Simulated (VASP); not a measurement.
Si8N: relaxation of cell and atoms with PBE

The system is Si8N.

```
Si N
1.0
     7.92617    0.00000    0.00000
    -3.96308    6.86426    0.00000
     0.00000    0.00000    2.98074
Si N
8 1
Direct
  0.83498 0.16502 0.00000
  0.83498 0.66996 0.00000
  0.33004 0.16502 0.00000
  0.16502 0.83498 0.00000
  0.16502 0.33004 0.00000
  0.66996 0.83498 0.00000
  0.33333 0.66667 0.00000
  0.66667 0.33333 0.00000
  0.00000 0.00000 0.50000
```

The cell was built from a structure type or drawn by symmetry, and may not be a known phase.

```yaml
Program: VASP 6.6.1
Task: relaxation of cell and atoms
Functional: PBE
Potentials_or_basis: VASP PAW PBE potentials, release 64 (Si, N)
Cutoff: 600 eV
k_mesh: 3 × 3 × 6
Occupations: gaussian, width 0.1 eV
Spin: no spin polarisation
Dipole_correction: no
Further_INCAR_settings: ALGO = Normal; EDIFF = 1e-07; IBRION = 2; EDIFFG = -0.04; NSW = 90; ISIF = 3
```

| Quantity | Value |
| --- | --- |
| Relaxed volume | 17.17 Å³/atom |
| Relaxed cell | a = 8.178 Å, b = 8.178 Å, c = 2.668 Å, α = 90.00°, β = 90.00°, γ = 120.00° |
| Space group after relaxing (to 0.1 Å) | P6/mmm (No. 191) |
| Energy gained by relaxing | 71.5 meV/atom |
| Ionic steps | 9 |
| Pressure after relaxing | 0.1 GPa |
| Largest force after relaxing | 0.004 eV/Å |

Forces on the atoms (eV/Å):
```
Si  -0.003  0.002  0.000
Si   0.000 -0.004  0.000
Si   0.003  0.002  0.000
Si   0.003 -0.002  0.000
Si   0.000  0.004  0.000
Si  -0.003 -0.002  0.000
Si   0.000  0.000  0.000
Si   0.000  0.000  0.000
N    0.000  0.000  0.000
```

The path:
```
step  energy change (eV)  largest force (eV/Å)  pressure (GPa)  volume (Å³)
   1              0.0000                0.3515           -0.02       162.17
   2             -0.3595                0.0116           -2.14       161.95
   3             -0.5105                0.3507           -2.71       161.50
   4             -0.3766                0.4123           -2.22       159.86
   5             -0.5417                0.4148           -2.81       161.14
   6             -0.5915                0.2596            1.41       152.05
   7             -0.6163                0.3023           -0.26       155.28
   8             -0.6428                0.0634            0.00       154.67
   9             -0.6439                0.0039            0.07       154.52
```

Final structure:
```
CELL_PARAMETERS angstrom
8.17772 0.00000 0.00000
-4.08886 7.08211 0.00000
0.00000 0.00000 2.66802
ATOMIC_POSITIONS crystal
Si 0.83558 0.16442 0.00000
Si 0.83558 0.67116 0.00000
Si 0.32884 0.16442 0.00000
Si 0.16442 0.83558 0.00000
Si 0.16442 0.32884 0.00000
Si 0.67116 0.83558 0.00000
Si 0.33333 0.66667 0.00000
Si 0.66667 0.33333 0.00000
N 0.00000 0.00000 0.50000
```

Levels at points of the mesh, in eV from the Fermi level:
| k point | band 17 | band 18 | band 19 | band 20 | band 21 | band 22 |
| --- | --- | --- | --- | --- | --- | --- |
| (0.00, 0.00, 0.00) | -0.91 | -0.91 | 0.65 | 0.78 | 3.51 | 3.51 |
| (0.00, 0.00, 0.50) | -1.39 | -1.30 | -1.30 | -0.46 | -0.46 | -0.25 |

Run time: 11 min on 1 thread of Intel Xeon 8259CL, on a shared host, peak memory 0.33 GiB.

Caveat: the highest band isn't always empty, so the run may have too few bands.

A closer look at the VASP input:

The output of the VASP run above holds a warning:

```
Your highest band is occupied at some k-points! Unless you are
performing a calculation for an insulator or semiconductor, without
unoccupied bands, you have included TOO FEW BANDS!! Please increase
the parameter NBANDS in file INCAR to ensure that the highest band
is unoccupied at all k-points. It is always recommended to include
a few unoccupied bands to accelerate the convergence of
molecular-dynamics runs (even for insulators or semiconductors),
since the presence of unoccupied bands improves wavefunction
prediction and helps to suppress 'band-crossings'.
```

With 23 bands the highest one wasn't always empty. A run without an empty band can't tell whether further states should be occupied, and if they should, its results are off.

So the calculation was run again with this line in the INCAR, and nothing else changed:

```
NBANDS = 33
```

The warning no longer appears.

|  | first run | second run |
| --- | --- | --- |
| relaxed volume per atom (Å³) | 17.17 | 17.17 |
| relaxed length of the first cell vector (Å) | 8.178 | 8.178 |
| relaxed length of the third cell vector (Å) | 2.668 | 2.668 |

Here the values hardly move, which could only be known by checking.

Both runs used VASP 6.6.1, the later one in a build with local bug fixes. The second took 7.1 min on one core of an Intel Xeon Platinum 8375C, on a shared host.

Launch command:

```sh
cat potpaw_PBE.64/Si/POTCAR potpaw_PBE.64/N/POTCAR > POTCAR
mpirun -np 1 vasp_std > vasp.out
```
